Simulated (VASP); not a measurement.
# BN: Raman and infrared lines (continued)

What would a Raman spectrum of BN look like? The cell has space group P6_3/mmc. The start is a cell from a database of measured crystal structures.

Method: PBE; plane waves and PAW (N, B), in the first sound run; inputs show where later runs differ, in VASP 6.6.1.

**Measured values to reproduce.**

For BN, hexagonal layered, AA' stacking (commercial high-purity powder, 300 K), “Anisotropic thermo-mechanical response of layered hexagonal boron nitride and black phosphorus: application as a simultaneous pressure and temperature sensor” (2023, arxiv:2307.07533) gives, by synchrotron powder XRD, Le Bail: lattice constant a (a at 300 K) 2.5069 ± 0.0002 Å [300 K value from polynomial fit to temperature-dependent data]; lattice constant c (c at 300 K) 6.6706 ± 0.0007 Å [300 K value from linear fit to temperature-dependent data].

For BN, hexagonal (h-BN) (floating-zone grown from Fe flux, natural isotopes, sample 1, average over spots, 295 K), “Growth of hexagonal BN crystals by traveling-solvent floating zone” (2024, arxiv:2412.17195) gives, by Raman spectroscopy, 532 nm, backscattering: Raman mode (E2g interlayer shear (low-energy) mode) 51.78 ± 0.09 cm⁻¹ [average over several measured spots on a flux-grown piece with macroscale flux inclusions …]; Raman mode (E2g intralayer (high-energy) mode) 1365.46 ± 0.04 cm⁻¹ [average over several measured spots on a flux-grown piece with macroscale flux inclusions …].

This is a report of a sequence of runs, with most program output left out.

The database entry behind the starting cell differs from later determinations by our own check (about 0.3 % short, minor phase), so it need not match the best structure at ambient conditions.

## (3) Relaxation

The volume changed, so the plane-wave basis no longer fits the cell; a second relaxation starts from a basis rebuilt for the new cell, with the mesh that the input shows.

INCAR is that of step 2.

File POSCAR:

```
BN
1.0
    2.5126014220      0.0000000000      0.0000000000
   -1.2563007110      2.1759766611      0.0000000000
    0.0000000000      0.0000000000      7.2601376747
N B
2 2
Direct
    0.6666666667      0.3333333333      0.2500000000
    0.3333333333      0.6666666667      0.7500000000
    0.6666666667      0.3333333333      0.7500000000
    0.3333333333      0.6666666667      0.2500000000
```

KPOINTS is that of step 2.

Run with:

```sh
$ mpirun -np 2 vasp_std
```

The job ended after 3.2 min (2 MPI ranks; peak memory 0.27 GiB; 5.6 min of CPU time).

The steps of the relaxation:

| step | energy less that of the first step (eV) | largest force (eV/Å) | pressure (GPa) | volume (Å³) |
| --- | --- | --- | --- | --- |
| 1 | 0.0000 | 0.0000 | 0.34 | 39.69 |
| 2 | -0.0005 | 0.0000 | 0.13 | 39.81 |
| 3 | -0.0015 | 0.0000 | -0.49 | 40.18 |
| 4 | -0.0017 | 0.0000 | -1.69 | 40.90 |
| 5 | -0.0019 | 0.0000 | -1.24 | 40.63 |
| 6 | -0.0020 | 0.0000 | -1.23 | 40.64 |
| 7 | -0.0022 | 0.0000 | -1.19 | 40.68 |
| 8 | -0.0026 | 0.0000 | -1.12 | 40.76 |
| 9 | -0.0034 | 0.0000 | -0.98 | 40.93 |
| 10 | -0.0046 | 0.0000 | -0.70 | 41.26 |
| 11 | -0.0057 | 0.0000 | -0.15 | 41.91 |
| 12 | -0.0057 | 0.0000 | -0.08 | 42.00 |
| 13 | -0.0057 | 0.0000 | -0.11 | 41.97 |
| 14 | -0.0057 | 0.0000 | -0.06 | 41.94 |
| 15 | -0.0057 | 0.0000 | -0.03 | 41.92 |
| 16 | -0.0057 | 0.0000 | -0.02 | 41.92 |
| 17 | -0.0057 | 0.0000 | -0.02 | 41.92 |
| 18 | -0.0057 | 0.0000 | -0.03 | 41.92 |
| 19 | -0.0057 | 0.0000 | -0.03 | 41.92 |
| 20 | -0.0057 | 0.0000 | -0.02 | 41.92 |
| 21 | -0.0057 | 0.0000 | 0.01 | 41.94 |

| conventional cell, symmetrised | before | after | change |
| --- | --- | --- | --- |
| a (Å) | 2.513 | 2.513 | +0.0 % |
| b (Å) | 2.513 | 2.513 | +0.0 % |
| c (Å) | 7.260 | 7.670 | +5.6 % |
| volume (Å³/atom) | 9.92 | 10.48 | +5.6 % |

Final coordinates:

```xyz
4
Lattice="2.5127 0.0000 0.0000 -1.2564 2.1761 0.0000 0.0000 0.0000 7.6695" Properties=species:S:1:pos:R:3 pbc="T T T"
N     1.2564    0.7254    1.9174
N     0.0000    1.4507    5.7521
B     1.2564    0.7254    5.7521
B     0.0000    1.4507    1.9174
```

This step gave:

* free energy (TOTEN): -35.19 eV
* Fermi energy: 1.300 eV
* pressure: 0.01054 GPa

The forces stay under 1e-4 eV/Å, and the volume now lies +16.9 % from that of the session's start.

## (4) Modes at the zone centre

IBRION = 8 with LEPSILON gives the zone-centre modes, the Born charges and the dielectric tensor by perturbation theory.

INCAR, as its differences from that of step 3:

```diff
@@ -14,5 +14,4 @@
 KPAR = 2
-IBRION = 2
-NSW = 60
-ISIF = 3
-EDIFFG = -0.001
+LEPSILON = .TRUE.
+IBRION = 8
+NSW = 1
```

File POSCAR:

```
BN
1.0
    2.5127266371      0.0000000000      0.0000000000
   -1.2563633186      2.1760851006      0.0000000000
    0.0000000000      0.0000000000      7.6695127631
N B
2 2
Direct
    0.6666666667      0.3333333333      0.2500000000
    0.3333333333      0.6666666667      0.7500000000
    0.6666666667      0.3333333333      0.7500000000
    0.3333333333      0.6666666667      0.2500000000
```

File KPOINTS:

```
Automatic mesh
0
Gamma
10 10 3
0 0 0
```

Run with:

```sh
$ mpirun -np 2 vasp_std
```

Elapsed: 3.8 min, on 2 MPI ranks; peak memory 0.55 GiB; 6.7 min of CPU time.

The gap is read on the k-mesh alone, so it is an upper bound where the band edges lie off the mesh. Energies printed during the response cycles are not total energies of the cell.

This step gave:

```yaml
pressure_of_the_cell: 0.1176 GPa
largest_force_of_the_cell: 0 eV/Å
fermi_energy: 1.206 eV
gap_on_the_k_mesh: 4.535 eV
least_direct_gap_on_the_k_mesh: 4.845 eV
```

Electronic dielectric tensor with local fields:

```
4.29 0.00 0.00
0.00 4.29 0.00
0.00 0.00 2.19
```

Ionic part of the static dielectric tensor:

```
1.57 0.00 0.00
0.00 1.57 0.00
0.00 0.00 0.20
```

Born effective charge (e), principal values of the symmetric part by kind of site:

| atom | atoms with these values | low | middle | high | mean |
| --- | --- | --- | --- | --- | --- |
| N1 | 2 | -2.71 | -2.71 | -0.55 | -1.99 |
| B3 | 2 | 0.55 | 2.71 | 2.71 | 1.99 |

In full for N1:

```
-2.71  0.00  0.00
 0.00 -2.71  0.00
 0.00  0.00 -0.55
```

Lines of the infrared spectrum (strongest = 100):

| position (cm⁻¹) | lines merged | squared mode dipole, relative |
| --- | --- | --- |
| 19 | 2 | 0.0 |
| 53 | 1 | 0.0 |
| 770 | 1 | 2.1 |
| 801 | 1 | 0.0 |
| 1341 | 2 | 100 |
| 1342 | 2 | 0.0 |

Transverse limit, no LO-TO splitting. Modes at Γ, with each element's share of the kinetic energy:

| mode | frequency (cm⁻¹) | symmetry | IR | N % | B % |
| --- | --- | --- | --- | --- | --- |
| 1 | -0.1 | acoustic | 8.5e-9 | 56 | 44 |
| 2 | -0.1 | acoustic | 8.5e-9 | 56 | 44 |
| 3 | 0.0 | acoustic | 3.4e-9 | 56 | 44 |
| 4 | 19.3 | E2g | 0 | 56 | 44 |
| 5 | 19.3 | E2g | 0 | 56 | 44 |
| 6 | 52.9 | Bg | 0 | 56 | 44 |
| 7 | 769.8 | A2u | 0.099 | 44 | 56 |
| 8 | 801.4 | Bg | 0 | 44 | 56 |
| 9 | 1341.4 | E1u | 2.4 | 44 | 56 |
| 10 | 1341.4 | E1u | 2.4 | 44 | 56 |
| 11 | 1342.0 | E2g | 0 | 44 | 56 |
| 12 | 1342.0 | E2g | 0 | 44 | 56 |

Displacements in mode 5 (19.3 cm⁻¹), the largest set to 1:
```
N1  -0.23  1.00  0.00
N2   0.23 -1.00  0.00
B3   0.23 -1.00  0.00
B4  -0.23  1.00  0.00
```

Displacements in mode 6 (52.9 cm⁻¹), the largest set to 1:
```
N1   0.00  0.00  1.00
N2   0.00  0.00 -1.00
B3   0.00  0.00 -1.00
B4   0.00  0.00  1.00
```

The mean electronic (clamped-ion) dielectric constant is 3.59. The three acoustic modes come out within 0.094 cm⁻¹ of zero.

## (5) Dielectric tensor along a mode, mode (cm-1) 1341.99, amplitude 0.05

This step: PBE, displaced atoms; plane waves and PAW (N, B) (VASP 6.6.1).

The atoms are moved both ways along each mode that the steps below name, by 0.05 amu^½ Å of its normal coordinate; the derivative of the dielectric tensor, times V/4π, is the Raman tensor. Where modes are degenerate one is taken, since partners share the powder averages.

INCAR, as its differences from that of step 4:

```diff
@@ -15,3 +15 @@
 LEPSILON = .TRUE.
-IBRION = 8
-NSW = 1
```

File POSCAR:

```
BN
1.0
    2.5127266371      0.0000000000      0.0000000000
   -1.2563633186      2.1760851006      0.0000000000
    0.0000000000      0.0000000000      7.6695127631
N B
2 2
Direct
    0.6658132707      0.3305377304      0.2500000000
    0.3341867293      0.6694622696      0.7500000000
    0.6655610738      0.3297115656      0.7500000000
    0.3344389262      0.6702884344      0.2500000000
```

KPOINTS is that of step 4.

Run with:

```sh
$ mpirun -np 2 vasp_std
```

Run time: 4.1 min. Hardware: 2 MPI ranks; peak memory 0.53 GiB.

This step gave:

```yaml
fermi_energy: 1.146 eV
pressure: 0.1842 GPa
gap_on_the_k_mesh: 4.442 eV
least_direct_gap_on_the_k_mesh: 4.814 eV
```

Electronic dielectric tensor with local fields:

```
4.23 0.01 0.00
0.01 4.35 0.00
0.00 0.00 2.19
```

Born effective charge (e), principal values of the symmetric part by kind of site:

| atom | atoms with these values | low | middle | high | mean |
| --- | --- | --- | --- | --- | --- |
| N1 | 2 | -2.77 | -2.65 | -0.55 | -1.99 |
| B3 | 2 | 0.55 | 2.65 | 2.77 | 1.99 |

In full for N1:

```
-2.66 -0.01  0.00
-0.01 -2.77  0.00
 0.00  0.00 -0.55
```

The principal values of the electronic dielectric tensor with local fields are 2.19, 4.23 and 4.35. Mean Born effective charge: N1 -1.99, B3 1.99 e.

## (6) Dielectric tensor along a mode, mode (cm-1) 1341.99, amplitude -0.05

The same response, for the next move.

INCAR is that of step 5.

File POSCAR:

```
BN
1.0
    2.5127266371      0.0000000000      0.0000000000
   -1.2563633186      2.1760851006      0.0000000000
    0.0000000000      0.0000000000      7.6695127631
N B
2 2
Direct
    0.6675200627      0.3361289362      0.2500000000
    0.3324799373      0.6638710638      0.7500000000
    0.6677722596      0.3369551010      0.7500000000
    0.3322277404      0.6630448990      0.2500000000
```

KPOINTS is that of step 5.

Run with:

```sh
$ mpirun -np 2 vasp_std
```

Wall time 4.2 min (2 MPI ranks); peak memory 0.53 GiB; 7.5 min of CPU time.

Between the two moves along the mode at 1342 cm⁻¹ the tensors differ most in xx: forward less backward gives -0.1189.

## (7) Dielectric tensor along a mode, mode (cm-1) 801.36, amplitude 0.05

INCAR is that of step 6.

File POSCAR:

```
BN
1.0
    2.5127266371      0.0000000000      0.0000000000
   -1.2563633186      2.1760851006      0.0000000000
    0.0000000000      0.0000000000      7.6695127631
N B
2 2
Direct
    0.6666666667      0.3333333333      0.2491858535
    0.3333333333      0.6666666667      0.7508141465
    0.6666666667      0.3333333333      0.7489478712
    0.3333333333      0.6666666667      0.2510521288
```

KPOINTS is that of step 6.

Run with:

```sh
$ mpirun -np 2 vasp_std
```

Run time: 2.1 min. Hardware: 2 MPI ranks; peak memory 0.46 GiB.

## (8) Dielectric tensor along a mode, mode (cm-1) 801.36, amplitude -0.05

INCAR is that of step 7.

File POSCAR:

```
BN
1.0
    2.5127266371      0.0000000000      0.0000000000
   -1.2563633186      2.1760851006      0.0000000000
    0.0000000000      0.0000000000      7.6695127631
N B
2 2
Direct
    0.6666666667      0.3333333333      0.2508141465
    0.3333333333      0.6666666667      0.7491858535
    0.6666666667      0.3333333333      0.7510521288
    0.3333333333      0.6666666667      0.2489478712
```

KPOINTS is that of step 7.

Run with:

```sh
$ mpirun -np 2 vasp_std
```

It took 2 min on 2 MPI ranks; peak memory 0.46 GiB.

Electronic dielectric tensor with local fields:

```
4.29 0.00 0.00
0.00 4.29 0.00
0.00 0.00 2.20
```

The two moves along the mode at 801 cm⁻¹ give the same tensor, so the mode is Raman silent.

## (9) Dielectric tensor along a mode, mode (cm-1) 52.87, amplitude 0.05

INCAR is that of step 8.

File POSCAR:

```
BN
1.0
    2.5127266371      0.0000000000      0.0000000000
   -1.2563633186      2.1760851006      0.0000000000
    0.0000000000      0.0000000000      7.6695127631
N B
2 2
Direct
    0.6666666667      0.3333333333      0.2509242920
    0.3333333333      0.6666666667      0.7490757080
    0.6666666667      0.3333333333      0.7490732506
    0.3333333333      0.6666666667      0.2509267494
```

KPOINTS is that of step 8.

Run with:

```sh
$ mpirun -np 2 vasp_std
```

It took 2 min on 2 MPI ranks; peak memory 0.46 GiB; 3.5 min of CPU time.

Electronic dielectric tensor with local fields:

```
4.29 0.00 0.00
0.00 4.29 0.00
0.00 0.00 2.19
```

The principal values of the electronic dielectric tensor with local fields are 2.19, 4.29 and 4.29.

## (10) Dielectric tensor along a mode, mode (cm-1) 52.87, amplitude -0.05

INCAR is that of step 9.

File POSCAR:

```
BN
1.0
    2.5127266371      0.0000000000      0.0000000000
   -1.2563633186      2.1760851006      0.0000000000
    0.0000000000      0.0000000000      7.6695127631
N B
2 2
Direct
    0.6666666667      0.3333333333      0.2490757080
    0.3333333333      0.6666666667      0.7509242920
    0.6666666667      0.3333333333      0.7509267494
    0.3333333333      0.6666666667      0.2490732506
```

KPOINTS is that of step 9.

Run with:

```sh
$ mpirun -np 2 vasp_std
```

The job ended after 2 min (2 MPI ranks; peak memory 0.47 GiB).

Electronic dielectric tensor with local fields:

```
4.29 0.00 0.00
0.00 4.29 0.00
0.00 0.00 2.19
```

The two moves along the mode at 53 cm⁻¹ give the same tensor, so the mode is Raman silent.

## (11) Dielectric tensor along a mode, mode (cm-1) 19.33, amplitude 0.05

INCAR is that of step 10.

File POSCAR:

```
BN
1.0
    2.5127266371      0.0000000000      0.0000000000
   -1.2563633186      2.1760851006      0.0000000000
    0.0000000000      0.0000000000      7.6695127631
N B
2 2
Direct
    0.6676224424      0.3365114477      0.2500000000
    0.3323775576      0.6634885523      0.7500000000
    0.6657107254      0.3301546687      0.7500000000
    0.3342892746      0.6698453313      0.2500000000
```

KPOINTS is that of step 10.

Run with:

```sh
$ mpirun -np 2 vasp_std
```

Run time: 3.8 min. Hardware: 2 MPI ranks; peak memory 0.53 GiB.

## (12) Dielectric tensor along a mode, mode (cm-1) 19.33, amplitude -0.05

INCAR is that of step 11.

File POSCAR:

```
BN
1.0
    2.5127266371      0.0000000000      0.0000000000
   -1.2563633186      2.1760851006      0.0000000000
    0.0000000000      0.0000000000      7.6695127631
N B
2 2
Direct
    0.6657108910      0.3301552189      0.2500000000
    0.3342891090      0.6698447811      0.7500000000
    0.6676226080      0.3365119979      0.7500000000
    0.3323773920      0.6634880021      0.2500000000
```

KPOINTS is that of step 11.

Run with:

```sh
$ mpirun -np 2 vasp_std
```

The job ended after 4 min (2 MPI ranks; peak memory 0.53 GiB).

Electronic dielectric tensor with local fields:

```
4.29 0.00 0.00
0.00 4.29 0.00
0.00 0.00 2.19
```

Between the two moves along the mode at 19 cm⁻¹ the tensors differ most in xx: forward less backward gives -0.0003.

## (13) Summary

This step: Raman activities from finite differences of the dielectric tensor, PBE; plane waves and PAW (VASP 6.6.1).

No new run; the numbers come from the runs before.

Raman lines, with heights relative to the strongest:

| position (cm⁻¹) | lines merged | powder activity 45 a^2 + 7 b^2, relative |
| --- | --- | --- |
| 19 | 2 | 0.0 |
| 53 | 1 | 0.0 |
| 770 | 1 | 0.0 |
| 801 | 1 | 0.0 |
| 1341 | 2 | 0.0 |
| 1342 | 2 | 100 |

Off resonance, transverse modes; infrared-active modes of a centrosymmetric cell are Raman-silent by symmetry and weren't displaced. Raman, by row:

| frequency (cm⁻¹) | mean derivative a (Å²/amu^0.5) | anisotropy b² (Å^4/amu) | activity (Å^4/amu) | infrared strength (e²/amu) |
| --- | --- | --- | --- | --- |
| 1342 | -0.001513 | 49.6 | 347.2 | 0 |
| 1342 | -0.001513 | 49.6 | 347.2 | 0 |
| 1341 | 0 | 0 | 0 | 2.408 |
| 1341 | 0 | 0 | 0 | 2.408 |
| 801.4 | 0 | 0 | 0 | 0 |
| 769.8 | 0 | 0 | 0 | 0.09924 |
| 52.87 | 2.22e-5 | 1.11e-9 | 3.01e-8 | 0 |
| 19.33 | -1.11e-5 | 2.80e-4 | 0.001962 | 0 |
| 19.33 | -1.11e-5 | 2.80e-4 | 0.001962 | 0 |

## (14) Results

- Raman lines above 2 % of the strongest: 1342 cm⁻¹

What this shows: With degenerate and close partners summed, the strongest Raman line lies at 1342 cm⁻¹. Summed alike, the strongest infrared line lies at 1341 cm⁻¹. No mode is both Raman and infrared active. Activities are off resonance and without the thermal factor, and their mesh wasn't tested for convergence. Not tabulated here, as repeats of values shown or as unfit to read for their mesh, reference level or band range: gaps (relaxation).

Calculation against experiment:

```
                                 quantity  measured              PBE
                   lattice constant a (Å)    2.5069   2.513 (+0.2 %)
                   lattice constant c (Å)    6.6706  7.670 (+15.0 %)
Raman mode, E2g interlayer shear … (cm⁻¹)     51.78     19 (-62.7 %)
      Raman mode, E2g intralayer … (cm⁻¹)   1365.46    1342 (-1.7 %)
```

Measured values from arxiv:2307.07533 (2023) and arxiv:2412.17195 (2024).

Verdict: The lattice constant a is off by +0.2 %: good agreement. The lattice constant c is off by +15.0 %: a clear miss. The Raman mode is off by -62.7 %: a clear miss. The Raman mode is off by -1.7 %: good agreement. The grades are ours: good and fair within 0.7 and 1.5 % for the lattice constant a, 0.8 and 2 % for the lattice constant c and 3 and 7 % for the Raman mode. Zero-point motion and thermal expansion (measured at up to 300 K) are not in the computed lattice constants and Raman mode.

## Correction: too low a cutoff for a relaxation of the cell

The cell relaxation of BN at PBE with a starting volume of 9.92 Å³ an atom has ENCUT = 520 eV. The stress converges more slowly with the cutoff than energy differences do. VASP takes it at a fixed set of plane waves, and what an incomplete set leaves out, the Pulay stress, makes the pressure too low and a relaxed cell too small. VASP doesn't warn of that. A relaxation also keeps the plane waves of its starting cell, so it has to be started again from its end until the cell no longer changes.

Below, "first run" is the cell relaxation of BN at PBE with a starting volume of 9.92 Å³ an atom. The reruns start where that run ended, with tighter thresholds, first at the same cutoff and then with the cutoff raised. Each is started again from its own end until its cell changes by under 0.1 %. Changes from the first run's INCAR to the rerun's:

```diff
-ENCUT = 520
+ENCUT = 1200
-EDIFF = 1E-08
+EDIFF = 1E-09
-KPAR = 2
+KPAR = 8
-NSW = 60
+NSW = 80
-EDIFFG = -0.001
+EDIFFG = -5E-04
+NELMIN = 8
```

KPAR sets how the ranks divide the work, and VASP may round the number of bands up to suit it. The runs side by side (lattice constants are those of the conventional cell):

| run | EDIFF (eV) | EDIFFG | ENCUT (eV) | largest stress left (GPa) | volume (Å³/atom) | lattice constant a (Å) | lattice constant c (Å) | wall time |
| --- | --- | --- | --- | --- | --- | --- | --- | --- |
| first run | 1e-08 | -0.001 | 520 | 0.014 | 10.484 | 2.513 | 7.670 | 3.2 min on 2 ranks |
| the same again | 1e-08 | -0.001 | 520 | 0.014 | 10.484 | 2.513 | 7.670 | 2.1 min on 2 ranks |
| test | 1e-09 | -0.0005 | 520 | 0.002 | 11.066 | 2.513 | 8.095 | 6.2 min on 4 ranks, 5 runs |
| test | 1e-09 | -0.0005 | 730 | 0.007 | 10.862 | 2.513 | 7.947 | 5.4 min on 4 ranks, 3 runs |
| test | 1e-09 | -0.0005 | 940 | 0.003 | 11.572 | 2.513 | 8.463 | 8.1 min on 8 ranks, 3 runs |
| rerun | 1e-09 | -0.0005 | 1200 | 0.004 | 11.561 | 2.513 | 8.455 | 6.9 min on 8 ranks, 2 runs |

The last two rows agree within 0.008 Å and 0.011 Å³/atom, so the tabulated values have converged to about that. The first run was on 2 MPI ranks of AMD EPYC 7R13 (Zen 3), shared host. The later ones used another build of VASP 6.6.1, on AMD EPYC (Zen 3 and Zen 4) in virtual machines on shared hosts, so their times compare only roughly.

The volume goes from 10.484 to 11.561 Å³/atom (+10.3 %) and the lattice constant c goes from 7.670 to 8.455 Å (+10.2 %). The tighter thresholds and fresh starts alone take the lattice constant c to 8.095 Å, and the higher cutoff from there to 8.455 Å. These values replace that run's, also where it is compared with anything else. Any other relaxation in this study with the same settings may be off in the same way. Other numbers and conclusions above that rest on the first settings weren't redone in this section, and may shift too. Plain PBE lacks the dispersion that binds these layers, so converging the run only takes c further from the measured value.

[Lines on the potential files, build, host, timing and source positions are cut from VASP's logs without a mark.]

[Logs are printed without paths, hosts, clocks, repeated set-up lines and the standing remarks that a program may print on its own settings, such as how far it seeks lower states.]

[Hosts, paths, dates, database ids (printed as entryN), source tags and the programs' standing remarks are cut or masked in the printed files.]
